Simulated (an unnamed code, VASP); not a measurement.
**Be3N2: VASP beside the unnamed code**

Wanted: the spread between two codes on one cell, functional and k mesh. The cell is taken from a series of runs on this material, whose earlier steps may have relaxed, scaled, displaced or heated it; both programs get it as it stands.

Method: plane waves, with VASP 6.6.1 beside it; G0W0 gap at PBEsol, in the unnamed code.

### 1. The starting structure

Symmetry: P6_3/mmc, No. 194, hexagonal system. The conventional cell has a = 2.842 Å, b = 2.842 Å, c = 9.747 Å, α = 90.00°, β = 90.00°, γ = 120.00°. Nearest to Be lie 4 N at 1.67 to 1.81 Å. Nearest to Be lie 3 N at 1.64 Å. Nearest to N lie 6 Be at 1.81 Å. N has 5 Be at 1.64 to 1.67 Å nearest. Farther neighbours and most contacts between anions are not listed.

As a file:

```cif
data_structure
_symmetry_space_group_name_H-M 'P 1'
_symmetry_Int_Tables_number 1
_cell_length_a 2.8417
_cell_length_b 2.8417
_cell_length_c 9.7468
_cell_angle_alpha 90.000
_cell_angle_beta 90.000
_cell_angle_gamma 120.000
_cell_volume 68.16
loop_
_atom_site_label
_atom_site_type_symbol
_atom_site_fract_x
_atom_site_fract_y
_atom_site_fract_z
_atom_site_occupancy
Be1 Be 0.33333 0.66667 0.07849 1
Be2 Be 0.66667 0.33333 0.57849 1
Be3 Be 0.66667 0.33333 0.92151 1
Be4 Be 0.33333 0.66667 0.42151 1
Be5 Be 0.00000 0.00000 0.25000 1
Be6 Be 0.00000 0.00000 0.75000 1
N7 N 0.00000 0.00000 0.00000 1
N8 N 0.00000 0.00000 0.50000 1
N9 N 0.33333 0.66667 0.25000 1
N10 N 0.66667 0.33333 0.75000 1
```

### 2. VASP: G0W0 gap, PBEsol

Quasiparticle shifts depend on high empty states and on the cores, so they are the hardest test of two PAW sets.

Lines of VASP's logs that name or quote its potential files are left out.

The run reads the wave functions of an earlier VASP run, which isn't shown here.

File INCAR:

```
SYSTEM = Be3N2
PREC = Accurate
ENCUT = 570
ISMEAR = 0
SIGMA = 0.01
LREAL = .FALSE.
GGA = PS
NBANDS = 104
ALGO = EVGW0
NELMGW = 1
ENCUTGW = 141.5
NOMEGA = 64
PRECFOCK = Fast
NBANDSGW = 30
LWAVE = .FALSE.
LCHARG = .FALSE.
```

File POSCAR:

```
Be3N2
1.0
    2.8416792263      0.0000000000      0.0000000000
   -1.4208396132      2.4609663994      0.0000000000
    0.0000000000      0.0000000000      9.7468410100
Be N
6 4
Direct
    0.3333333333      0.6666666667      0.0784859700
    0.6666666667      0.3333333333      0.5784859700
    0.6666666667      0.3333333333      0.9215140300
    0.3333333333      0.6666666667      0.4215140300
    0.0000000000      0.0000000000      0.2500000000
    0.0000000000      0.0000000000      0.7500000000
    0.0000000000      0.0000000000      0.0000000000
    0.0000000000      0.0000000000      0.5000000000
    0.3333333333      0.6666666667      0.2500000000
    0.6666666667      0.3333333333      0.7500000000
```

File KPOINTS:

```
Automatic mesh
0
Gamma
3 3 1
0 0 0
```

Potentials, in the order of the species: Be_sv_GW and N_GW (PBE family, release 64).

The run is started by

```
> export OMP_NUM_THREADS=4
> mpirun -np 1 vasp_std
```

Some long numbers in the logs are rounded to 6 decimals here.

Output:

```text
[banner, memory and clock lines left out]
running    1 mpi-ranks, on    1 nodes
 distrk:  each k-point on    1 cores,    1 groups
 distr:  one band on    1 cores,    1 groups
 Offloading initialized ...    1 GPUs detected
 POSCAR found type information on POSCAR BeN
 POSCAR found :  2 types and      10 ions
|                                                                             |
|               ----> ADVICE to this user running VASP <----                  |
|                                                                             |
|     You enforced a specific xc type in the INCAR file but a different       |
|     [... a line on the potential file left out ...]
|     I HOPE YOU KNOW WHAT YOU ARE DOING!                                     |
|                                                                             |

|                                                                             |
|           W    W    AA    RRRRR   N    N  II  N    N   GGGG   !!!           |
|           W    W   A  A   R    R  NN   N  II  NN   N  G    G  !!!           |
|           W    W  A    A  R    R  N N  N  II  N N  N  G       !!!           |
|           W WW W  AAAAAA  RRRRR   N  N N  II  N  N N  G  GGG   !            |
|           WW  WW  A    A  R   R   N   NN  II  N   NN  G    G                |
|           W    W  A    A  R    R  N    N  II  N    N   GGGG   !!!           |
|                                                                             |
|     The default for ENCUTGWSOFT is different in this version of VASP.       |
|     please manually set ENCUTGWSOFT =141.5 in the INCAR file.               |
|                                                                             |

 LDA part: xc-table for (Slater+PW92), standard interpolation
 found WAVECAR, reading the header
 POSCAR, INCAR and KPOINTS ok, starting setup
 FFT: planning ... GRIDC
 FFT: planning ... GRID_SOFT
 FFT: planning ... GRID
 reading WAVECAR
 the WAVECAR file was read successfully
 initial charge from wavefunction

 The Fermi energy was updated, please check that it is located mid-gap
 values below the HOMO (VB) or above the LUMO (CB) will cause erroneous energies
 E-fermi :   7.7005

 calculate exact exchange contribution
 the WAVEDER file was read successfully
energies w=
    0.000    0.000    1.974    0.000    3.944    0.000    5.906    0.000
    7.856    0.000    9.792    0.000   11.711    0.000   13.610    0.000
   15.488    0.000   17.343    0.000   19.174    0.000   20.981    0.000
[... 10 lines left out ...]
  117.136    0.000  123.365    0.000  130.358    0.000  138.273    0.000
  147.316    0.000  157.755    0.000  169.950    0.000  184.387    0.000
  201.753    0.000  223.033    0.000  249.710    0.000  284.110    0.000
 responsefunction array rank=     267
 LDA part: xc-table for (Slater+PW92), standard interpolation

 allocating  64 responsefunctions rank=   267
 shmem allocating  64 responsefunctions rank=   267
 response function shared by NCSHMEM nodes    1
 Doing            64  frequencies on each core in blocks of            64
NQ=   1    0.0000    0.0000    0.0000,
|.........|.........|.........|.........|.........|.........|.........|.........
 performed         51000 updates of chi_q(r,r)
[... 6 lines left out ...]
|.........|.........|.........|.........|.........|.........|.........|.........
 performed        202000 updates of chi_q(r,r)
 total number of BLAS operations        110.46 Gflops
 resolving degeneracies of screened two electron integrals

 calculate QP shifts <psi_nk| G(iteration)W_0 |psi_nk>: iteration 1
 entering main loop
```

Hardware: 1 × NVIDIA H100 80GB HBM3 (shared with other runs) with 1 MPI rank × 4 threads of AMD EPYC 7R13 (Zen 3), shared host.

Parts of OUTCAR (step 2):

```text
ion  position               nearest neighbor table
   1  0.333  0.667  0.078-   9 1.67   7 1.81   7 1.81   7 1.81
   2  0.667  0.333  0.578-  10 1.67   8 1.81   8 1.81   8 1.81
   3  0.667  0.333  0.922-  10 1.67   7 1.81   7 1.81   7 1.81
   4  0.333  0.667  0.422-   9 1.67   8 1.81   8 1.81   8 1.81
   5  0.000  0.000  0.250-   9 1.64   9 1.64   9 1.64
   6  0.000  0.000  0.750-  10 1.64  10 1.64  10 1.64
   7  0.000  0.000  0.000-   1 1.81   3 1.81   3 1.81   1 1.81   3 1.81   1 1.81
   8  0.000  0.000  0.500-   2 1.81   4 1.81   2 1.81   4 1.81   2 1.81   4 1.81
   9  0.333  0.667  0.250-   5 1.64   5 1.64   5 1.64   1 1.67   4 1.67
  10  0.667  0.333  0.750-   6 1.64   6 1.64   6 1.64   2 1.67   3 1.67

  LATTYP: Found a hexagonal cell.
 ALAT       =     2.8416792263
 C/A-ratio  =     3.4299582162

 Subroutine GETGRP returns: Found 24 space group operations
 (whereof 12 operations were pure point group operations)

The static configuration has the point symmetry D_3d.
 The point group associated with its full space group is D_6h.

 Found      3 irreducible k-points:

   k-points           NKPTS =      3   k-points in BZ     NKDIM =      9   number of bands    NBANDS=    104

   dimension x,y,z NGX =    24 NGY =   24 NGZ =   80
   dimension x,y,z NGXF=    48 NGYF=   48 NGZF=  160

   ENCUT  =  570.0 eV  41.89 Ry    6.47 a.u.   5.53  5.53 18.97*2*pi/ulx,y,z

   NELECT =      44.0000    total number of electrons

  energy-cutoff  :      570.00
  volume of cell :       68.16
      direct lattice vectors                 reciprocal lattice vectors
     2.841679226  0.000000000  0.000000000     0.351904603  0.203172217 -0.000000000
    -1.420839613  2.460966399  0.000000000     0.000000000  0.406344435  0.000000000
     0.000000000  0.000000000  9.746841010     0.000000000 -0.000000000  0.102597344

 k-points in reciprocal lattice and weights: Automatic mesh
   0.00000000  0.00000000  0.00000000       0.111
   0.33333333  0.00000000  0.00000000       0.667
   0.33333333  0.33333333  0.00000000       0.222

 E-fermi :   7.7005

 QP shifts <psi_nk| G(iteration)W_0 |psi_nk>: iteration 1
 for sc-GW calculations column KS-energies equals QP-energies in previous step
 and V_xc(KS)=  KS-energies - (<T + V_ion + V_H > + <T+V_H+V_ion>^1  + <V_x>^1)
 k-point   1 :       0.0000    0.0000    0.0000
  band No.  KS-energies  QP-energies   sigma(KS)   V_xc(KS)     V^pw_x(r,r')   Z            occupation Imag(sigma)
    ...
     19       4.9364       4.3766     -17.6411     -16.9362     -21.4762       0.7942       2.0000       0.3308
     20       5.0552       4.6856     -17.5046     -17.0393     -20.9148       0.7943       2.0000       0.2955
     21       5.4523       5.0223     -17.9748     -17.4349     -21.6674       0.7964       2.0000       0.3088
     22       5.4523       5.0223     -17.9748     -17.4349     -21.6674       0.7964       2.0000       0.3088
     23      11.5152      12.7769     -12.1109     -13.6778      -7.8103       0.8052       0.0000      -0.3109
     24      12.4916      13.9423     -12.1752     -13.9905      -7.5521       0.7991       0.0000      -0.3468
     25      13.0833      14.5202     -11.2103     -12.9805      -6.7169       0.8117       0.0000      -0.3222
     26      13.7266      15.2150      -9.8777     -11.6910      -5.3629       0.8208       0.0000      -0.3127
    ...

 k-point   2 :       0.3333    0.0000    0.0000
  band No.  KS-energies  QP-energies   sigma(KS)   V_xc(KS)     V^pw_x(r,r')   Z            occupation Imag(sigma)
    ...
     19       3.5508       2.8415     -17.0312     -16.1356     -21.0243       0.7920       2.0000       0.3688
     20       3.8710       3.2917     -16.8159     -16.0844     -20.4506       0.7919       2.0000       0.3339
     21       4.1080       3.6266     -16.9190     -16.3142     -20.3760       0.7960       2.0000       0.3122
     22       4.3656       3.8187     -17.4858     -16.7964     -21.2817       0.7932       2.0000       0.3312
     23       9.9486      11.0972     -10.4542     -11.8565      -6.4837       0.8191       0.0000      -0.2668
     24      11.2836      12.4948     -10.5217     -12.0015      -6.3880       0.8184       0.0000      -0.2870
     25      12.7106      14.0965     -11.0655     -12.7715      -6.7912       0.8124       0.0000      -0.3113
     26      13.6119      14.9576     -11.4596     -13.1291      -6.9879       0.8061       0.0000      -0.3395
    ...

 k-point   3 :       0.3333    0.3333    0.0000
  band No.  KS-energies  QP-energies   sigma(KS)   V_xc(KS)     V^pw_x(r,r')   Z            occupation Imag(sigma)
    ...
     19       2.0545       1.0977     -16.9146     -15.6980     -21.0475       0.7864       2.0000       0.4169
     20       2.3164       1.5559     -16.7665     -15.8088     -20.5517       0.7941       2.0000       0.3636
     21       2.3164       1.5559     -16.7665     -15.8088     -20.5517       0.7941       2.0000       0.3636
     22       4.8776       4.4139     -17.5489     -16.9640     -21.1311       0.7927       2.0000       0.3109
     23      10.6013      11.8108     -10.0557     -11.5293      -5.8631       0.8208       0.0000      -0.2812
     24      11.5638      12.7179     -10.0849     -11.4916      -6.0288       0.8203       0.0000      -0.2822
     25      11.5638      12.7179     -10.0849     -11.4916      -6.0288       0.8203       0.0000      -0.2822
     26      13.4818      14.8434     -10.9502     -12.6295      -6.5905       0.8108       0.0000      -0.3289
    ...
```

### 3. The unnamed code: G0W0 gap, PBEsol

The unnamed code runs on its default PAW (the set named soft_2) files.

The same cell, functional and mesh now go to the unnamed code, which takes its cutoff from its data sets.

File input.yaml:

```yaml
crystal:
  lattice:
    - [2.8416792263, 0.0, 0.0]
    - [-1.4208396132, 2.4609663994, 0.0]
    - [0.0, 0.0, 9.74684101]
  atoms:
    - { symbol: Be, position: [0.3333333333, 0.6666666667, 0.07848597] }
    - { symbol: Be, position: [0.6666666667, 0.3333333333, 0.57848597] }
    - { symbol: Be, position: [0.6666666667, 0.3333333333, 0.92151403] }
    - { symbol: Be, position: [0.3333333333, 0.6666666667, 0.42151403] }
    - { symbol: Be, position: [0.0, 0.0, 0.25] }
    - { symbol: Be, position: [0.0, 0.0, 0.75] }
    - { symbol: "N", position: [0.0, 0.0, 0.0] }
    - { symbol: "N", position: [0.0, 0.0, 0.5] }
    - { symbol: "N", position: [0.3333333333, 0.6666666667, 0.25] }
    - { symbol: "N", position: [0.6666666667, 0.3333333333, 0.75] }
kpoints:
  mp_grid: { grid: [3, 3, 1] }
hamiltonian:
  xc: pbesol
scf:
  occupations: { method: fixed }
gw:
  n_empty_bands: 82
  ecut_chi: 141.5
  qp_bands: [v2, c2]
  qp_kpoints: [[0.0, 0.0, 0.0], [0.3333333333333, 0.0, 0.0]]
  screening: { model: contour_deformation }
```

The run is started by

```
> dft run input.yaml --threads 4 --pin off --max-ram 5529MiB --backend cpu --events-out ev --progress --plain --runs-dir out
```

Output:

```text
Engine: dft, x86_64-unknown-linux-gnu
Pseudopotentials: kind: paw
Pseudopotential: Be, paw, valence charge 2, recommended cutoff 420 eV (normal), Be.paw
Pseudopotential: N, paw, valence charge 5, recommended cutoff 420 eV (normal), N.paw
Functional definition: PBEsol
[... 12 lines left out ...]
PAW frozen core: N, regenerated for the run's functional, and the local potential with it (the file was generated under x = pbe(κ = 0.804, μ = 0.219515), c = pbe(β = 0.066725))
PAW one-centre angular grid: Be, 110 points (default); XC on 64 Gauss nodes
PAW one-centre angular grid: N, 110 points (default); XC on 64 Gauss nodes
Initial density: superposition of atomic densities (neutral atoms: chi_scale 0, normalization atom), corrected by the library's trained network
Initial wavefunctions: pseudopotential atomic-orbital guess
Functional: x = pbesol(κ = 0.804, μ = 0.123457), c = pbesol(β = 0.046)
SCF iter   1: F=—  HF=-2066.713577 eV  |F-HF|=—  |Δ(HF+E_count)|=         —  Δρ=5.67e-3  dr2=1.90e-2  ethr=1.77e-3  ⟨swp⟩=4.3  Hψ=344  notcnv=0  defer=17
preconditioner: auto → none  [insulator: Δε(μ)=4.444 eV  Ē_g=14.858 eV  n_scr=6 (ndim 8)  ℏωp=25.4 eV  f_vac=0.000  ε∞_Penn≈3.9]
SCF iter   2: F=—  HF=-2066.707999 eV  |F-HF|=—  |Δ(HF+E_count)|=   5.58e-3  Δρ=2.69e-3  dr2=3.39e-3  ethr=5.93e-5  ⟨swp⟩=2.3  Hψ=147  notcnv=0  defer=23
SCF iter   3: F=—  HF=-2066.707035 eV  |F-HF|=—  |Δ(HF+E_count)|=   9.64e-4  Δρ=9.94e-4  dr2=3.49e-4  ethr=1.06e-5  ⟨swp⟩=2.3  Hψ=124  notcnv=0  defer=22
SCF iter   4: F=—  HF=-2066.706932 eV  |F-HF|=—  |Δ(HF+E_count)|=   1.03e-4  Δρ=5.05e-4  dr2=1.06e-4  ethr=1.09e-6  ⟨swp⟩=2.0  Hψ=107  notcnv=0  defer=13
SCF iter   5: F=—  HF=-2066.706904 eV  |F-HF|=—  |Δ(HF+E_count)|=   2.81e-5  Δρ=6.87e-5  dr2=1.55e-6  ethr=3.30e-7  ⟨swp⟩=2.0  Hψ=108  notcnv=0  defer=6
SCF iter   6: F=—  HF=-2066.706904 eV  |F-HF|=—  |Δ(HF+E_count)|=   9.69e-8  Δρ=1.49e-5  dr2=1.17e-7  ethr=4.86e-9  ⟨swp⟩=2.3  Hψ=114  notcnv=0  defer=6
SCF iter   7: F=-2066.706904 eV  HF=-2066.706904 eV  |F-HF|=1.17e-9  |Δ(HF+E_count)|=   1.54e-8  Δρ=2.51e-6  dr2=3.01e-9  ethr=3.13e-10  ⟨swp⟩=8.7  Hψ=335  notcnv=0
SCF 1 converged in 7 iterations: F = -2066.706904 eV  dr2 = 3.01e-9
  greatest PAW one-centre occupation: 0.784 electrons in one spin orbital (limit 2), on the N atom at site 9 (counted from 0), in its partial waves of l = 0
NSCF: frozen V_eff on 3 k-points
G₀W₀ screening: q 1/3
[... further progress lines ...]
NSCF: frozen V_eff on 1 k-points
NSCF: frozen V_eff on 1 k-points
[...]
SCF converged after 7 iterations
Free energy (F): -2066.706904 eV
Harris-Foulkes:  -2066.706904 eV  (|F-HF|=1.17e-9)
Internal energy: -2066.706904 eV  (E = F + TS)
E sigma→0 (E₀):  -2066.706904 eV
Fermi energy:    7.934658 eV
--- Per-component energies (eV) ---
  E_band       = 56.501229
  E_kinetic    = 665.066107
  E_local      = -814.840147  (includes V_loc(G=0)·N_el)
  E_nonlocal   = 209.277262
  E_hartree    = 259.862212
  E_xc         = -361.031112
  E_vxc        = -435.801572  (∫ρ·V_xc dr)
  E_paw        = -835.183926  (= ΣΔE_a)
  E_vpaw       = -86.925095  (= ΣTr[D̂ρ^β])
  E_aug_tail   = 0.000388  (compensation charges beyond the density's cutoff)
  E_ewald      = -1190.027271
  E_core_change = 0.169583  (= ΣΔE_core)
  E_smearing   = -0.000000  (= −TS)
  E_closure    = -0.000000  (closes the sum)
  Σ components = -2066.706904   (vs F -2066.706904, Δ=0.00e0)
--- Band table (eV) ---
  k-point 0: bands = [... 12 lower, 7.4217, 7.5428, 7.9347, 7.9347, 13.9744, 14.9575, 15.5636, 16.2346, ... 6 higher]
  k-point 1: bands = [... 12 lower, 6.0401, 6.3521, 6.5981, 6.8527, 12.4458, 13.7700, 15.1993, 16.0820, ... 6 higher]
  k-point 2: bands = [... 12 lower, 4.5389, 4.8034, 4.8034, 7.3570, 13.1144, 14.0530, 14.0530, 15.9642, ... 6 higher]
--- G₀W₀: contour deformation, 5 samples at zero and on the imaginary axis and 1 off it, 9 q-points, 82 empty bands' worth ---
  eigenvalues of the whole cell's RPA ε∞ on this k-mesh (on a slab, of 1 + 4πα/V) = 5.1623, 5.1623, 5.9281; static W/v taken at q = 0 is 0.186530
    ik  band        ε_KS         Σx   Σc(E_QP)       V_xc       Z   E_QP_lin       E_QP  E_QP is
     0    15      7.9347   -22.5110     3.8426   -18.2494  0.7949     7.5144     7.5157  root
     0    16      7.9347   -22.5110     3.8426   -18.2494  0.7949     7.5144     7.5157  root
     0    17     13.9744    -9.3208    -4.6746   -15.1780  0.8103    15.1680    15.1570  root
     0    18     14.9575    -8.8775    -5.0554   -15.2981  0.8045    16.3394    16.3226  root
     1    15      6.5981   -21.0485     3.6145   -16.9803  0.7927     6.1428     6.1444  root
     1    16      6.8527   -22.0131     3.9793   -17.5008  0.7922     6.3174     6.3197  root
     1    17     12.4458    -6.9599    -4.2840   -12.3223  0.8268    13.5319    13.5241  root
     1    18     13.7700    -6.8351    -4.4664   -12.4354  0.8242    14.9133    14.9040  root
```

Wall time 1.8 s (4 threads of Intel Xeon Platinum 8375C at 2.90GHz (Ice Lake), shared host); peak memory 0.38 GiB.

### 4. Differences

Known differences besides the potentials themselves: fixed occupations in the unnamed code, narrow Gaussian smearing in VASP; the data sets hold 32 valence electrons in the unnamed code (on its default PAW (the set named soft_2) files) and 44 in VASP; the cutoff is 420 eV in the unnamed code and 570 eV in VASP; the unnamed code makes its cores anew for this functional, VASP keeps those of its PBE data sets; VASP leaves aspherical gradient terms in its spheres out (LASPH is not set), the unnamed code keeps them; the unnamed code integrates over frequency by contour deformation, VASP on a grid of NOMEGA points; the unnamed code's G0W0 levels solve the quasiparticle equation, VASP's are linearised. Total energies have different zeros and are not compared.

Compared:

```tsv
quantity	unnamed code	VASP	difference
G0W0 gap on the mesh (eV)	6.01	6.07	-0.07
Kohn-Sham gap under it (eV)	4.51	4.50	+0.01
```

### 5. Outcome

```
difference in G0W0 gap on the mesh (G0W0 gap, PBEsol) : -0.066 eV
```

In words: The difference in G0W0 gap on the mesh is -0.066 eV (G0W0 gap, PBEsol). The data sets hold unlike numbers of valence electrons (32 in the unnamed code and 44 in VASP), so part of the differences comes from the potentials. How closely two codes agree says nothing of how well the functional describes the real material.

### A fault in the set-up: too few frequencies

The frequency grid of VASP's run of step 2 drew no warning, which doesn't mean that it is fine enough. NOMEGA = 64 has to cover frequencies up to 284 eV, and near 10 eV its points are 1.92 eV apart. A coarse grid also brings a wide broadening, because the default CSHIFT goes as OMEGAMAX/NOMEGA, and that shifts the quasiparticle levels.

The cure is more frequencies, with the end of the grid's dense part (OMEGAMAX) set by hand. CSHIFT is fixed as well, or the broadening would change with every grid. After a fresh ground state and empty bands, the GW step runs with these changes:

```diff
-NOMEGA = 64
+NOMEGA = 384
+MAXMEM = 1400
+OMEGAMAX = 30
+CSHIFT = 0.2
```

MAXMEM only caps each rank's memory. Started by `mpirun -np 8 vasp_std`, it gives these band edges in OUTCAR:

```text
 k-point   1 :       0.0000    0.0000    0.0000
  band No.  KS-energies  QP-energies   sigma(KS)   V_xc(KS)     V^pw_x(r,r')   Z            occupation Imag(sigma)
    ...
     22       5.4523       5.0698     -17.9181     -17.4349     -21.6674       0.7915       2.0000       0.0356
    ...
 k-point   2 :       0.3333    0.0000    0.0000
  band No.  KS-energies  QP-energies   sigma(KS)   V_xc(KS)     V^pw_x(r,r')   Z            occupation Imag(sigma)
    ...
     23       9.9486      11.0359     -10.5414     -11.8565      -6.4837       0.8267       0.0000      -0.0306
```

One finer run alone wouldn't show convergence, so it is part of a series:

| run | NOMEGA | OMEGAMAX (eV) | CSHIFT (eV) | spacing near 10 eV (eV) | gap (eV) |
| --- | --- | --- | --- | --- | --- |
| first run | 64 | default | default | 1.92 | 6.075 |
| the same again | 64 | default | default | 1.92 | 6.075 |
| test | 192 | 30 | 0.4 | 0.30 | 5.971 |
| test | 192 | 30 | 0.2 | 0.30 | 5.970 |
| rerun | 384 | 30 | 0.2 | 0.15 | 5.966 |

Doubling the grid from 192 to 384 points moves the gap by 4 meV. Halving the broadening from 0.4 to 0.2 eV moves it by 1 meV. So the frequency integration is now good to about 0.02 eV. The first run was on 1 × NVIDIA H100 80GB HBM3 (shared with other runs) with 1 MPI rank × 4 threads of AMD EPYC 7R13 (Zen 3), shared host. The new runs used another build of VASP 6.6.1, on 8 MPI ranks of AMD EPYC (Zen 3) in a virtual machine, shared host.

The quasiparticle gap on this mesh is 5.97 eV, not 6.07 eV: the first grid put it 0.11 eV (2 %) too high. The GW correction to the starting gap is +1.47 eV in place of +1.58 eV. The smallest direct gap goes from 7.28 to 7.17 eV. Any other number that rests on VASP's first quasiparticle levels is still that of the coarse grid. Convergence in the bands, the response cutoff and the k mesh is a separate matter, which this test doesn't settle.

Beside the unnamed code, whose run is unchanged:

| quantity (eV) | unnamed code | VASP, first | VASP, rerun | difference, first | difference, rerun |
| --- | --- | --- | --- | --- | --- |
| G0W0 gap | 6.01 | 6.07 | 5.97 | -0.07 | +0.04 |

The two programs' G0W0 gaps were 0.07 eV apart, and now are 0.04 eV apart. The difference has changed sign.

[Lines on the potential files, build, host, timing and source positions are cut from VASP's logs without a mark.]

[Logs are printed without paths, hosts, clocks, repeated set-up lines and the standing remarks that a program may print on its own settings, such as how far it seeks lower states.]

[Hosts, paths, dates, database ids (printed as entryN), source tags and the programs' standing remarks are cut or masked in the printed files.]
